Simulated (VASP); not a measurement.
The system is Si3As.

```
Si As
1.0
     0.00000    3.45977    3.45977
     3.45977    0.00000    3.45977
     3.45977    3.45977    0.00000
Si As
3 1
Direct
  0.25000 0.25000 0.25000
  0.50000 0.50000 0.50000
  0.75000 0.75000 0.75000
  0.00000 0.00000 0.00000
```

The cell was generated, and may not be a known phase.

```yaml
Program: VASP 6.6.1
Task: relaxation of cell and atoms
Functional: PBE
Potentials_or_basis: VASP PAW PBE potentials, release 64 (Si, As)
Cutoff: 600 eV
k_mesh: 4 × 4 × 4
Occupations: gaussian, width 0.1 eV
Spin: no spin polarisation
```

At the start: pressure -14.8 GPa; volume 20.71 Å³/atom.

**Question.** Where does the relaxation end?

**Answer.** Over 3 steps the energy falls by 311.6 meV/atom and the volume is 15.54 Å³/atom (-24.9 %); space group Fm-3m (No. 225, to 0.1 Å) before and after.

Step by step:
| step | energy change (eV) | largest force (eV/Å) | pressure (GPa) | volume (Å³) |
| --- | --- | --- | --- | --- |
| 1 | 0.0000 | 0.0000 | -14.83 | 82.83 |
| 2 | -1.2459 | 0.0000 | 0.43 | 61.91 |
| 3 | -1.2462 | 0.0000 | 0.04 | 62.17 |

Final structure:
```yaml
crystal:
  lattice:
    - [0.00000, 3.14420, 3.14420]
    - [3.14420, 0.00000, 3.14420]
    - [3.14420, 3.14420, 0.00000]
  atoms:
    - { symbol: Si, position: [0.25000, 0.25000, 0.25000] }
    - { symbol: Si, position: [0.50000, 0.50000, 0.50000] }
    - { symbol: Si, position: [0.75000, 0.75000, 0.75000] }
    - { symbol: As, position: [0.00000, 0.00000, 0.00000] }
```

Caveat: the k points lie up to 0.43 Å⁻¹ apart in the final cell; the volume moved by over 15 % at a fixed basis, so the end points are rough; the highest band isn't always empty, so the run may have too few bands.

Timing: a run of the PBE cell relaxation behind this (4 atoms in its input) took 16 s of wall time on one MPI rank of AMD EPYC 9R45 (Zen 5). The command was `mpirun -np 1 vasp_std > vasp.out`. The host was shared, so the time is rough.

Checking the settings:

There is a warning in the output of the VASP run above:

```
Your highest band is occupied at some k-points! Unless you are
performing a calculation for an insulator or semiconductor, without
unoccupied bands, you have included TOO FEW BANDS!! Please increase
the parameter NBANDS in file INCAR to ensure that the highest band
is unoccupied at all k-points. It is always recommended to include
a few unoccupied bands to accelerate the convergence of
molecular-dynamics runs (even for insulators or semiconductors),
since the presence of unoccupied bands improves wavefunction
prediction and helps to suppress 'band-crossings'.
```

With 12 bands the highest one wasn't always empty. A run without an empty band can't tell whether further states should be occupied, and if they should, its results are off.

So the calculation was run again with this line in the INCAR, all else as before:

```
NBANDS = 18
```

The warning no longer appears.

|  | first run | second run |
| --- | --- | --- |
| energy per atom, σ → 0 (eV) | -4.7625 | -4.7677 |
| relaxed volume per atom (Å³) | 15.54 | 15.49 |

With the change the energy per atom falls by 0.0052 eV. As far as this setting goes, the second run's values are the better ones. But the second run ends far from its input cell, whose plane waves it kept, so it should be relaxed again from there. The other settings and the input cell are as before, and weren't tested.

Both runs used VASP 6.6.1, the later one in a build with local bug fixes that don't change this comparison. The second took 22 s on one core of an Intel Xeon Platinum 8375C, on a shared host.
